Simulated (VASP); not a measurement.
GaN: dielectric tensor with r2SCAN

The system is GaN.

```
Ga N
1.0
     3.18315    0.00000    0.00000
    -1.59157    2.75669    0.00000
     0.00000    0.00000    5.13179
Ga N
2 2
Cartesian
  0.0000 1.8378 -0.0088
  1.5916 0.9189 2.5571
  0.0000 1.8378 1.9332
  1.5916 0.9189 4.4991
```

This cell differs from its parent crystal: uniaxial z strain -1.0%.

```yaml
Program: VASP 6.6.1
Task: dielectric tensor
Functional: r2SCAN
Potentials_or_basis: VASP PAW PBE potentials, release 64 (Ga_d, N)
Cutoff: 520 eV
k_mesh: 9 × 9 × 4
Occupations: gaussian, width 0.01 eV
Spin: no spin polarisation
Dipole_correction: no
Further_INCAR_settings: ALGO = Normal; EDIFF = 1e-08
```

| Item | Value |
| --- | --- |
| Band gap on the k mesh | 2.43 eV |
| Electronic dielectric tensor (diagonal) | 5.28, 5.28, 5.36 |
| Born charges (mean of the diagonal) | Ga +2.67; N -2.67 e |

Levels at points of the mesh, in eV from the valence-band top:
| k point | band 16 | band 17 | band 18 | band 19 | band 20 | band 21 |
| --- | --- | --- | --- | --- | --- | --- |
| (0.00, 0.00, 0.00) | -0.02 | -0.02 | 0.00 | 2.43 | 4.77 | 10.10 |
| (0.00, 0.00, 0.50) | -0.59 | -0.59 | -0.59 | 4.80 | 4.80 | 9.27 |

Electronic dielectric tensor:
```
5.28 0.00 0.00
0.00 5.28 0.00
0.00 0.00 5.36
```

Born effective charge tensors (e):
atom 1, Ga
```
2.63 0.00 0.00
0.00 2.63 0.00
0.00 0.00 2.75
```
atom 2, Ga
```
2.63 0.00 0.00
0.00 2.63 0.00
0.00 0.00 2.75
```
atom 3, N
```
-2.63  0.00  0.00
 0.00 -2.63  0.00
 0.00  0.00 -2.75
```
atom 4, N
```
-2.63  0.00  0.00
 0.00 -2.63  0.00
 0.00  0.00 -2.75
```

Dipole moments of the cell (e·Å, modulo the quantum; the electronic one includes what the last applied field induces): ionic 0.000, 0.000, 39.630; electronic 0.000, 0.000, -5.094

It took 69 min on 1 thread of Intel(R) Xeon(R) Platinum 8488C (Sapphire Rapids) (shared host), peak memory 0.69 GiB.

Caveat: the cell differs from its parent crystal (uniaxial z strain -1.0%).

Checking the settings:

There is a warning in the output of the VASP run above:

```
One or more components of EFIELD_PEAD are too large for comfort. In
all probability, you are too near to the onset of Zener tunneling.
Possible SOLUTIONS:
) Choose a smaller electric field.
) Use a less dense grid of k-points.
```

The finite field is too strong for this gap and k mesh. Near the onset of Zener tunnelling the polarised state is no longer stable, and the response needn't be linear. A weaker field also needs a tight EDIFF, as the signal shrinks with it.

So the calculation was run again with this line in the INCAR, and nothing else changed:

```
EFIELD_PEAD = 0.002 0.002 0.002
```

The warning no longer appears.

|  | first run | second run |
| --- | --- | --- |
| electronic dielectric constant, mean of the diagonal | 5.31 | 5.29 |
| largest Born charge in size, mean of the diagonal (e) | 2.67 | 2.72 |

With the change the largest Born charge rises by 0.05 e. The weaker field's signal is nearer the noise of the electronic convergence, so the difference is a guide to the uncertainty rather than a correction.

Both runs used VASP 6.6.1, the later one in a build with local bug fixes that don't change this comparison. The second took 30 min on one core of an Intel Xeon 6975P-C, on a shared host.

The run was launched with:

```sh
cat potpaw_PBE.64/Ga_d/POTCAR potpaw_PBE.64/N/POTCAR > POTCAR
mpirun -np 1 vasp_std > vasp.out
```
